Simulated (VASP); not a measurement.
# VASP on Fe2O3 (Hematite): levels and jobs varied, part 3 of 5

How do the results for Fe2O3 (Hematite) move with the method? The start is a cell from a database of measured crystal structures.

VASP 6.6.1, plane waves and PAW; the level of theory is named at each step.

Still holding for the runs below: The magnetic state follows from one typed start and may not be the lowest.

So far, pressure (GPa): step 2 (reference run) -4.24.

### Step 3. Full relaxation (PBE + D2, through ASE), changed input (continued)

Level of this step: PBE with D2, spin-polarised from a ferromagnetic start; plane waves and PAW (Fe, O) (VASP).

From OUTCAR (step 3):

```text
 Found     44 irreducible k-points:

   k-points           NKPTS =     44   k-points in BZ     NKDIM =     44   number of bands    NBANDS=     49

   NELECT =      68.0000    total number of electrons

 E-fermi :   5.8064

 spin component 1
 k-point     1 :       0.0000    0.0000    0.0000
  band No.  band energies     occupation
    ...
     32       4.3151      1.00000
     33       4.9313      1.00000
     34       5.3105      1.00000
     35       5.3105      1.00000
     36       5.3237      1.00000
     37       6.2067      0.00000
     38       6.2067      0.00000
     39       6.3765      0.00000
     40       6.3765      0.00000
     41       7.9800      0.00000
    ...

 k-point     2 :       0.1429    0.0000   -0.0000
  band No.  band energies     occupation
    ...
     32       4.3941      1.00000
     33       4.9728      1.00000
     34       5.2092      1.00000
     35       5.2865      1.00000
     36       5.3757      1.00000
     37       6.2042      0.00000
     38       6.2203      0.00000
     39       6.4463      0.00000
     40       6.5248      0.00000
     41       7.8574      0.00000
    ...

 k-point     3 :       0.2857    0.0000   -0.0000
  band No.  band energies     occupation
    ...
     32       4.5965      1.00000
     33       4.9690      1.00000
     34       5.0228      1.00000
     35       5.1778      1.00000
     36       5.3021      1.00000
     37       6.3630      0.00000
     38       6.4597      0.00000
     39       6.5310      0.00000
     40       6.8399      0.00000
     41       7.5243      0.00000
    ...

 k-point     4 :       0.4286    0.0000   -0.0000
  band No.  band energies     occupation
    ...
     32       4.8345      1.00000
     33       4.8751      1.00000
     34       4.8796      1.00000
     35       4.9807      1.00000
     36       5.1027      1.00000
     37       6.6367      0.00000
     38       6.6946      0.00000
     39       6.9310      0.00000
     40       7.0043      0.00000
     41       7.1497      0.00000
    ...

  Number of pair interactions contributing to vdW energy:  334036

  Edisp (eV):   -2.65601

  Total       0.02114     0.02114     0.01907    -0.00000    -0.00000     0.00000
  in kB       0.39315     0.39315     0.35477    -0.00000    -0.00000     0.00000
  external pressure =        0.38 kB  Pullay stress =        0.00 kB

  energy-cutoff  :      520.00
  volume of cell :       86.13
      direct lattice vectors                 reciprocal lattice vectors
     2.378588306  1.373278599  4.394801853     0.210208719  0.121364060  0.075847181
    -2.378588306  1.373278599  4.394801853    -0.210208719  0.121364060  0.075847181
     0.000000000 -2.746557198  4.394801853     0.000000000 -0.242728121  0.075847181

 POSITION                                       TOTAL-FORCE (eV/Angst)
 -----------------------------------------------------------------------------------
      0.00000      0.00000      4.56717        -0.000000     -0.000000      0.008264
      0.00000      0.00000      2.02503        -0.000000     -0.000000     -0.008264
      0.00000      0.00000      8.61723        -0.000000     -0.000000     -0.008264
      0.00000      0.00000     11.15937        -0.000000     -0.000000      0.008264
      0.74732     -1.45215      7.69090        -0.003603     -0.006240     -0.000000
     -1.63126      0.07887      7.69090        -0.003603      0.006240     -0.000000
      0.88394      1.37328      7.69090         0.007206     -0.000000     -0.000000
     -0.74732      1.45215      5.49350         0.003603      0.006240     -0.000000
      1.63126     -0.07887      5.49350         0.003603     -0.006240     -0.000000
     -0.88394     -1.37328      5.49350        -0.007206     -0.000000     -0.000000
 -----------------------------------------------------------------------------------
    total drift:                                0.000000     -0.000000     -0.000000

  FREE ENERGIE OF THE ION-ELECTRON SYSTEM (eV)
  ---------------------------------------------------
  free  energy   TOTEN  =       -76.9927051666 eV

  energy  without entropy=      -76.9785972260  energy(sigma->0) =      -76.98565120

 reached required accuracy - stopping structural energy minimisation

 total charge
# of ion       s       p       d       tot
------------------------------------------
    1        0.418   0.671   6.331   7.420
    2        0.418   0.671   6.331   7.420
    3        0.418   0.671   6.331   7.420
    4        0.418   0.671   6.331   7.420
    5        1.560   3.459   0.000   5.019
    6        1.560   3.459   0.000   5.019
    7        1.560   3.459   0.000   5.019
    8        1.560   3.459   0.000   5.019
    9        1.560   3.459   0.000   5.019
   10        1.560   3.459   0.000   5.019
--------------------------------------------------
tot         11.028  23.443  25.324  59.795

 magnetization (x)
# of ion       s       p       d       tot
------------------------------------------
    1        0.007   0.010   0.929   0.946
    2        0.007   0.010   0.929   0.946
    3        0.007   0.010   0.929   0.946
    4        0.007   0.010   0.929   0.946
    5        0.000   0.025   0.000   0.026
    6        0.000   0.025   0.000   0.026
    7        0.000   0.025   0.000   0.026
    8        0.000   0.025   0.000   0.026
    9        0.000   0.025   0.000   0.026
   10        0.000   0.025   0.000   0.026
--------------------------------------------------
tot          0.029   0.194   3.717   3.940

[... 5 parts as in an earlier step ...]

[... 11 further parts left out ...]
```

CONTCAR:

```
Fe O
   1.00000000000000
     2.3785883064331710    1.3732785990199687    4.3948018531937389
    -2.3785883064331710    1.3732785990199687    4.3948018531937389
     0.0000000000000000   -2.7465571980399375    4.3948018531937389
  Fe              O
     4     6
Direct
     0.3464071157518038    0.3464071157518038    0.3464071157518038
     0.1535928842445655    0.1535928842445655    0.1535928842445655
     0.6535928842481965    0.6535928842481965    0.6535928842481965
     0.8464071157554344    0.8464071157554344    0.8464071157554344
     0.5641884222550734    0.2499999999984865    0.9358115777409973
     0.2499999999978826    0.9358115777412958    0.5641884222553718
     0.9358115777416013    0.5641884222547678    0.2499999999981881
     0.4358115777449258    0.7500000000015135    0.0641884222590037
     0.7500000000021174    0.0641884222587053    0.4358115777446274
     0.0641884222583998    0.4358115777452313    0.7500000000018119
```

ALGO acts on the way to self-consistency or on speed; a fully converged result doesn't depend on them, though slow mixing can meet EDIFF with the stress still off. After so large a change of volume the plane waves of the start cell no longer fit, so the final stress carries a basis-set error. The run keeps the 12 symmetry operations of its start, so it cannot find a distortion of lower symmetry.

Relaxation path:

| step | energy less that of the first step (eV) | largest force (eV/Å) | pressure (GPa) | volume (Å³) |
| --- | --- | --- | --- | --- |
| 1 | 0.0000 | 0.6475 | -8.15 | 100.91 |
| 2 | -0.1842 | 0.7632 | -7.21 | 97.94 |
| 3 | -1.0599 | 0.4865 | -2.94 | 87.26 |
| 4 | -0.8816 | 0.2713 | 17.08 | 81.73 |
| 5 | -1.0932 | 0.3029 | -0.35 | 86.37 |
| 6 | -1.1009 | 0.2205 | -0.08 | 86.28 |
| 7 | -1.1087 | 0.1168 | -0.05 | 86.23 |
| 8 | -1.1135 | 0.0362 | 0.00 | 86.18 |
| 9 | -1.1147 | 0.0152 | -0.04 | 86.17 |
| 10 | -1.1154 | 0.0303 | 0.04 | 86.12 |
| 11 | -1.1155 | 0.0277 | 0.02 | 86.12 |
| 12 | -1.1155 | 0.0213 | 0.03 | 86.13 |
| 13 | -1.1156 | 0.0165 | -0.02 | 86.14 |
| 14 | -1.1157 | 0.0125 | 0.04 | 86.12 |
| 15 | -1.1157 | 0.0083 | 0.04 | 86.13 |

| conventional cell, symmetrised | before | after | change |
| --- | --- | --- | --- |
| a (Å) | 5.038 | 4.757 | -5.6 % |
| b (Å) | 5.038 | 4.757 | -5.6 % |
| c (Å) | 13.772 | 13.184 | -4.3 % |
| volume (Å³/atom) | 10.09 | 8.61 | -14.6 % |

The atoms that moved most (Å, as changes of fractional coordinates times the final cell):

| atom | dx | dy | dz | length |
| --- | --- | --- | --- | --- |
| Fe2 | 0.000 | 0.000 | 0.117 | 0.117 |
| Fe3 | 0.000 | 0.000 | 0.117 | 0.117 |
| Fe1 | 0.000 | 0.000 | -0.117 | 0.117 |
| Fe4 | 0.000 | 0.000 | -0.117 | 0.117 |
| O7 | -0.039 | 0.000 | 0.000 | 0.039 |
| O10 | 0.039 | 0.000 | 0.000 | 0.039 |
| O5 | 0.020 | 0.034 | 0.000 | 0.039 |
| O6 | 0.020 | -0.034 | 0.000 | 0.039 |

The relaxed structure:

```cif
data_structure
_symmetry_space_group_name_H-M 'P 1'
_symmetry_Int_Tables_number 1
_cell_length_a 5.1825
_cell_length_b 5.1825
_cell_length_c 5.1825
_cell_angle_alpha 54.641
_cell_angle_beta 54.641
_cell_angle_gamma 54.641
_cell_volume 86.13
loop_
_atom_site_label
_atom_site_type_symbol
_atom_site_fract_x
_atom_site_fract_y
_atom_site_fract_z
_atom_site_occupancy
Fe1 Fe 0.34641 0.34641 0.34641 1
Fe2 Fe 0.15359 0.15359 0.15359 1
Fe3 Fe 0.65359 0.65359 0.65359 1
Fe4 Fe 0.84641 0.84641 0.84641 1
O5 O 0.56419 0.25000 0.93581 1
O6 O 0.25000 0.93581 0.56419 1
O7 O 0.93581 0.56419 0.25000 1
O8 O 0.43581 0.75000 0.06419 1
O9 O 0.75000 0.06419 0.43581 1
O10 O 0.06419 0.43581 0.75000 1
```

Numbers from this step:

```yaml
bands: 49
free_energy_toten: -76.9927 eV
energy_at_zero_smearing: -76.9857 eV
fermi_energy: 5.806 eV
pressure: 0.03804 GPa
moment_of_the_cell_from_the_last_line_of_the_log: 4 μB
scf_cycles_over_all_ionic_steps: 177
```

Spin moment in the PAW sphere by atom:

| atom | spin moment in the PAW sphere (μB) |
| --- | --- |
| Fe1 | 0.946 |
| Fe2 | 0.946 |
| Fe3 | 0.946 |
| Fe4 | 0.946 |
| O5 | 0.026 |
| O6 | 0.026 |
| O7 | 0.026 |
| O8 | 0.026 |
| O9 | 0.026 |
| O10 | 0.026 |

It ends with a largest force of 0.008 eV/Å and a pressure of 0.04 GPa.

### Step 4. Relaxing cell and atoms (optB86b-vdW + U, through ASE)

This step: optB86b-vdW, DFT+U (Fe d 2 eV), spin-polarised from an antiferromagnetic start; plane waves and PAW (Fe_sv, O) (VASP 6.6.1).

Properties are meant for the cell that this level of theory prefers, so cell and atoms are relaxed first (ISIF = 3) until forces and stress are small; EDIFFG sets the threshold. optB86b-vdW pairs nonlocal correlation with a less repulsive exchange of B86b form. LUSE_VDW switches on a nonlocal correlation term for dispersion. A Hubbard U penalises fractional filling of the localised shell, which semilocal functionals favour.

The input, run.py:

```python
import numpy as np
from ase.calculators.vasp import Vasp
from ase import Atoms

atoms = Atoms(['Fe', 'Fe', 'Fe', 'Fe', 'O', 'O', 'O', 'O', 'O', 'O'],
              cell=[[2.41391732, 1.39367582, 4.39916228], [-2.41391732, 1.39367582, 4.39916228], [0.0, -2.78735163, 4.39916228]],
              scaled_positions=[[0.3553, 0.3553, 0.3553], [0.1447, 0.1447, 0.1447], [0.6447, 0.6447, 0.6447], [0.8553, 0.8553, 0.8553], [0.5559, 0.25, 0.9441], [0.25, 0.9441, 0.5559], [0.9441, 0.5559, 0.25], [0.4441, 0.75, 0.0559], [0.75, 0.0559, 0.4441], [0.0559, 0.4441, 0.75]],
              pbc=True)

calc = Vasp(
    pp='PBE',
    prec='Accurate',
    encut=520,
    ediff=1e-06,
    nelm=100,
    ismear=-1,
    sigma=0.05,
    lreal=False,
    algo='Normal',
    gga='MK',
    aggac=0.0,
    luse_vdw=True,
    param1=0.1234,
    param2=1.0,
    lasph=True,
    nbands=67,
    ispin=2,
    ldau=True,
    ldautype=2,
    ldaul=[2, -1],
    ldauu=[2.0, 0.0],
    ldauj=[0.0, 0.0],
    ldauprint=1,
    lmaxmix=4,
    lorbit=11,
    lwave=False,
    lcharg=False,
    kpar=4,
    ibrion=2,
    nsw=60,
    isif=3,
    ediffg=-0.01,
    pp_version='64',
    setups={'Fe': '_sv', 'O': ''},
    kpts=(7, 7, 7),
    gamma=True,
    txt='vasp.out',
    magmom=[3.0, -3.0, 3.0, -3.0, 0.0, 0.0, 0.0, 0.0, 0.0, 0.0],
)
atoms.calc = calc

print("energy (eV):", round(atoms.get_potential_energy(), 6))
print("Fermi level (eV):", round(calc.get_fermi_level(), 4))
print("forces (eV/A):")
print(np.round(atoms.get_forces(), 4))
print("stress (GPa, Voigt, tension positive):", np.round(atoms.get_stress() * 160.21766, 3))
print("magnetic moment (muB):", round(atoms.get_magnetic_moment(), 3))
print("cell (A, degrees):", np.round(atoms.cell.cellpar(), 4))
print("volume (A^3):", round(atoms.get_volume(), 4))
print("positions:")
print(np.round(atoms.get_scaled_positions(), 5))
```

The projector-augmented-wave data sets are Fe_sv and O (PBE family, release 64).

Command:

```console
$ export ASE_VASP_COMMAND="mpirun -np 4 vasp_std"
$ python run.py
```

The log of the run:

```text
energy (eV): -47.407192
Fermi level (eV): 7.2423
forces (eV/A):
[[-0.     -0.     -0.0032]
 [-0.      0.      0.0032]
 [-0.      0.      0.0032]
 [-0.     -0.     -0.0032]
 [ 0.0022  0.0039  0.    ]
 [ 0.0022 -0.0039 -0.    ]
 [-0.0045 -0.     -0.    ]
 [-0.0022 -0.0039 -0.    ]
 [-0.0022  0.0039  0.    ]
 [ 0.0045 -0.     -0.    ]]
stress (GPa, Voigt, tension positive): [ 0.047  0.047 -0.045 -0.    -0.    -0.   ]
magnetic moment (muB): 0.0
cell (A, degrees): [ 5.4228  5.4228  5.4228 55.1132 55.1132 55.1132]
volume (A^3): 99.944
positions:
[[0.35583 0.35583 0.35583]
 [0.14417 0.14417 0.14417]
 [0.64417 0.64417 0.64417]
 [0.85583 0.85583 0.85583]
 [0.55752 0.25    0.94248]
 [0.25    0.94248 0.55752]
 [0.94248 0.55752 0.25   ]
 [0.44248 0.75    0.05752]
 [0.75    0.05752 0.44248]
 [0.05752 0.44248 0.75   ]]
```

It took 29 min on 4 MPI ranks of Intel Xeon 6975P-C (Granite Rapids), shared host; peak memory 3.5 GiB; 1.9 h of CPU time.

The INCAR that ASE wrote:

```
AGGAC = 0.000000
ENCUT = 520.000000
PARAM1 = 0.123400
PARAM2 = 1.000000
SIGMA = 0.050000
EDIFF = 1.00e-06
EDIFFG = -1.00e-02
ALGO = Normal
GGA = MK
PREC = Accurate
IBRION = 2
ISIF = 3
ISMEAR = -1
ISPIN = 2
KPAR = 4
LDAUPRINT = 1
LDAUTYPE = 2
LMAXMIX = 4
LORBIT = 11
NBANDS = 67
NELM = 100
NSW = 60
LDAUL = 2 -1
MAGMOM = 1*3.0000 1*-3.0000 1*3.0000 1*-3.0000 6*0.0000
LDAUU = 2.0 0.0
LDAUJ = 0.0 0.0
LASPH = .TRUE.
LCHARG = .FALSE.
LDAU = .TRUE.
LUSE_VDW = .TRUE.
LWAVE = .FALSE.
LREAL = .FALSE.
```

ASE turned this into the KPOINTS:

```
KPOINTS created by Atomic Simulation Environment
0
Gamma
7 7 7
0 0 0
```

vasp.out:

```text
[banner, memory and clock lines left out]
running    4 mpi-ranks, on    1 nodes
 distrk:  each k-point on    1 cores,    4 groups
 distr:  one band on    1 cores,    1 groups

 POSCAR found type information on POSCAR FeO
 POSCAR found :  2 types and      10 ions
|                                                                             |
|               ----> ADVICE to this user running VASP <----                  |
|                                                                             |
|     You have switched on vdW-DFT.                                           |
|     This routine was written and supplied by Jiri Klimes. We recommend      |
|     that you carefully read and cite the following publications:            |
|       J. Klimes, D.R. Bowler, A. Michelides                                 |
|          J. Phys.: Cond Matt. 22 022201 (2010)                              |
|       J. Klimes, D.R. Bowler, A. Michelides                                 |
|          Phys. Rev. B. 83, 195131 (2011)                                    |
|     and references therein.                                                 |
|                                                                             |

|                                                                             |
|               ----> ADVICE to this user running VASP <----                  |
|                                                                             |
|     You enforced a specific xc type in the INCAR file but a different       |
|     [... a line on the potential file left out ...]
|     I HOPE YOU KNOW WHAT YOU ARE DOING!                                     |
|                                                                             |

 LDA part: xc-table for (Slater+PW92), standard interpolation
 POSCAR, INCAR and KPOINTS ok, starting setup
 FFT: planning ... GRIDC
 FFT: planning ... GRID_SOFT
 FFT: planning ... GRID
 WAVECAR not read
 entering main loop
       N       E                     dE             d eps       ncg     rms          rms(c)
DAV:   1     0.222176997423E+04    0.22218E+04   -0.56196E+04 11968   0.214E+03
DAV:   2     0.192942180847E+03   -0.20288E+04   -0.19510E+04 11820   0.779E+02
DAV:   3    -0.492549057365E+02   -0.24220E+03   -0.22762E+03 14675   0.320E+02
[... 3 lines left out ...]
DAV:   7    -0.464528838503E+02    0.22590E+01   -0.16564E+01 15136   0.594E+01    0.341E+01
DAV:   8    -0.465830092579E+02   -0.13013E+00   -0.30288E+00 16304   0.120E+01    0.245E+01
DAV:   9    -0.465823180383E+02    0.69122E-03   -0.98449E-01 20760   0.172E+01    0.789E+00
DAV:  10    -0.464917545384E+02    0.90563E-01   -0.37328E-01 15472   0.125E+01    0.221E+00
DAV:  11    -0.464815331536E+02    0.10221E-01   -0.23023E-01 20400   0.440E+00    0.334E-01
DAV:  12    -0.464826769019E+02   -0.11437E-02   -0.16344E-02 13736   0.125E+00    0.327E-01
DAV:  13    -0.464828314917E+02   -0.15459E-03   -0.20494E-03 14064   0.343E-01    0.219E-01
DAV:  14    -0.464827964911E+02    0.35001E-04   -0.24056E-04 21080   0.318E-01    0.329E-02
DAV:  15    -0.464827990099E+02   -0.25188E-05   -0.15313E-04 13008   0.793E-02    0.261E-02
DAV:  16    -0.464828026078E+02   -0.35979E-05   -0.13149E-05 13704   0.569E-02    0.221E-02
DAV:  17    -0.464828035771E+02   -0.96926E-06   -0.25259E-06  9656   0.129E-02
   1 F= -.46482804E+02 E0= -.46482799E+02  d E =-.464828E+02  mag=     0.0000
 curvature:   0.00 expect dE= 0.000E+00 dE for cont linesearch  0.000E+00
 trial: gam= 0.00000 g(F)=  0.518E-02 g(S)=  0.382E+01 ort = 0.000E+00 (trialstep = 0.100E+01)
 search vector abs. value=  0.383E+01
 bond charge predicted
       N       E                     dE             d eps       ncg     rms          rms(c)
DAV:   1    -0.198949347175E+03   -0.15247E+03   -0.23057E+03 12277   0.638E+02    0.383E+02
DAV:   2    -0.322793387439E+03   -0.12384E+03   -0.25105E+03 13950   0.481E+02    0.247E+02
DAV:   3    -0.405664345773E+02    0.28223E+03   -0.65733E+02 15249   0.223E+02    0.145E+02
[... 12 lines left out ...]
DAV:  16    -0.466935356501E+02   -0.49187E-03   -0.25837E-03 17181   0.374E-01    0.178E-01
DAV:  17    -0.466934805273E+02    0.55123E-04   -0.17400E-04 13106   0.121E-01    0.143E-01
DAV:  18    -0.466936157426E+02   -0.13522E-03   -0.57421E-05 18881   0.881E-02    0.517E-02
DAV:  19    -0.466936281142E+02   -0.12372E-04   -0.20409E-05 12190   0.271E-02    0.371E-02
DAV:  20    -0.466936336623E+02   -0.55481E-05   -0.42946E-06 10875   0.309E-02    0.123E-02
DAV:  21    -0.466936348879E+02   -0.12256E-05   -0.34874E-06  9974   0.137E-02    0.667E-03
DAV:  22    -0.466936349807E+02   -0.92768E-07   -0.77340E-07  6668   0.922E-03
   2 F= -.46693635E+02 E0= -.46693635E+02  d E =-.210831E+00  mag=     0.0000
[... from here on, the cycles between the ionic steps are left out ...]
   3 F= -.47403343E+02 E0= -.47403342E+02  d E =-.920539E+00  mag=     0.0000
   4 F= -.47403472E+02 E0= -.47403471E+02  d E =-.920668E+00  mag=     0.0000
   5 F= -.47406778E+02 E0= -.47406778E+02  d E =-.330622E-02  mag=     0.0000
   6 F= -.47407127E+02 E0= -.47407127E+02  d E =-.365513E-02  mag=     0.0000
   7 F= -.47407129E+02 E0= -.47407129E+02  d E =-.365730E-02  mag=    -0.0000
   8 F= -.47407037E+02 E0= -.47407036E+02  d E =-.356506E-02  mag=    -0.0000
   9 F= -.47407124E+02 E0= -.47407124E+02  d E =-.365240E-02  mag=    -0.0000
 curvature:  -0.02 expect dE=-0.310E-05 dE for cont linesearch -0.131E-06
 ZBRENT: accuracy reached
 trial: gam=-0.01907 g(F)=  0.128E-04 g(S)=  0.137E-03 ort = 0.190E-03 (trialstep = 0.973E+00)
 search vector abs. value=  0.145E-03
 bond charge predicted
       N       E                     dE             d eps       ncg     rms          rms(c)
DAV:   1    -0.474098277461E+02   -0.27032E-02   -0.80224E-02 16048   0.395E+00    0.849E-01
DAV:   2    -0.474077308110E+02    0.20969E-02   -0.15056E-02 12320   0.209E+00    0.122E+00
DAV:   3    -0.474073123058E+02    0.41851E-03   -0.12112E-03 12974   0.568E-01    0.185E-01
DAV:   4    -0.474072468969E+02    0.65409E-04   -0.14984E-03 17920   0.235E-01    0.139E-01
DAV:   5    -0.474072081685E+02    0.38728E-04   -0.17213E-04 14564   0.197E-01    0.150E-01
DAV:   6    -0.474072001603E+02    0.80082E-05   -0.84644E-05 14168   0.481E-02    0.661E-02
DAV:   7    -0.474071929679E+02    0.71925E-05   -0.78103E-06 12928   0.377E-02    0.317E-02
DAV:   8    -0.474071925639E+02    0.40400E-06   -0.38880E-06 10767   0.170E-02
  10 F= -.47407193E+02 E0= -.47407192E+02  d E =-.681051E-04  mag=    -0.0000
 trial-energy change:   -0.000068  1 .order   -0.000074   -0.000143   -0.000005
 step:   1.0245(harm=  1.0105)  dis= 0.00042  next Energy=   -47.407193 (dE=-0.682E-04)
 reached required accuracy - stopping structural energy minimisation
```

### Going back: LASPH was left off

The main run discussed here is from an earlier part, so its input isn't shown above.

The input of the run of Fe2O3 at PBE doesn't set LASPH, which is off by default. Inside the PAW spheres, exchange and correlation then miss part of what the density's non-spherical shape contributes. That usually matters most for d and f shells, such as those of Fe, and VASP doesn't warn of it.

The rerun turns LASPH on. Its thresholds are tighter too, and the first input is also run with tightened thresholds, to tell their effect from the setting's. Changes to INCAR:

```diff
-EDIFF = 1E-06
+EDIFF = 1E-08
-NELM = 100
+NELM = 300
+LASPH = .TRUE.
```

The runs side by side:

| run | LASPH | pressure (GPa) | wall time |
| --- | --- | --- | --- |
| first run | off | -4.24 | 2.2 min |
| tighter thresholds | off | -4.26 | 3.9 min |
| rerun | on | -4.85 | 3.8 min |

The first run was on 4 MPI ranks of Intel Xeon 6975P-C (Granite Rapids), shared host. The new runs used another build of VASP 6.6.1, on 4 MPI ranks of AMD EPYC (Zen 3) in a virtual machine, shared host.

Other runs of this study shared this setting, and were rerun too:

| run | quantity | first | rerun | wall time, on various hosts |
| --- | --- | --- | --- | --- |
| PBE with D2 cell relaxation | lattice constant a (Å) | 4.757 | 4.763 | 17 min (4 ranks) → 10 min (8 ranks) |
|  | lattice constant c (Å) | 13.184 | 13.156 |  |

The pressure goes from -4.24 to -4.85 GPa. These values supersede the first ones. Other numbers and conclusions above still rest on the first settings, and may be off too.

[end of part 3 of 5]

[Lines on the potential files, build, host, timing and source positions are cut from VASP's logs without a mark.]

[Logs are printed without paths, hosts, clocks, repeated set-up lines and the standing remarks that a program may print on its own settings, such as how far it seeks lower states.]

[Hosts, paths, dates, database ids (printed as entryN), source tags and the programs' standing remarks are cut or masked in the printed files.]

[In band tables of VASP the shares of atoms and orbitals are scaled to a sum of 1 inside the atoms' spheres.]
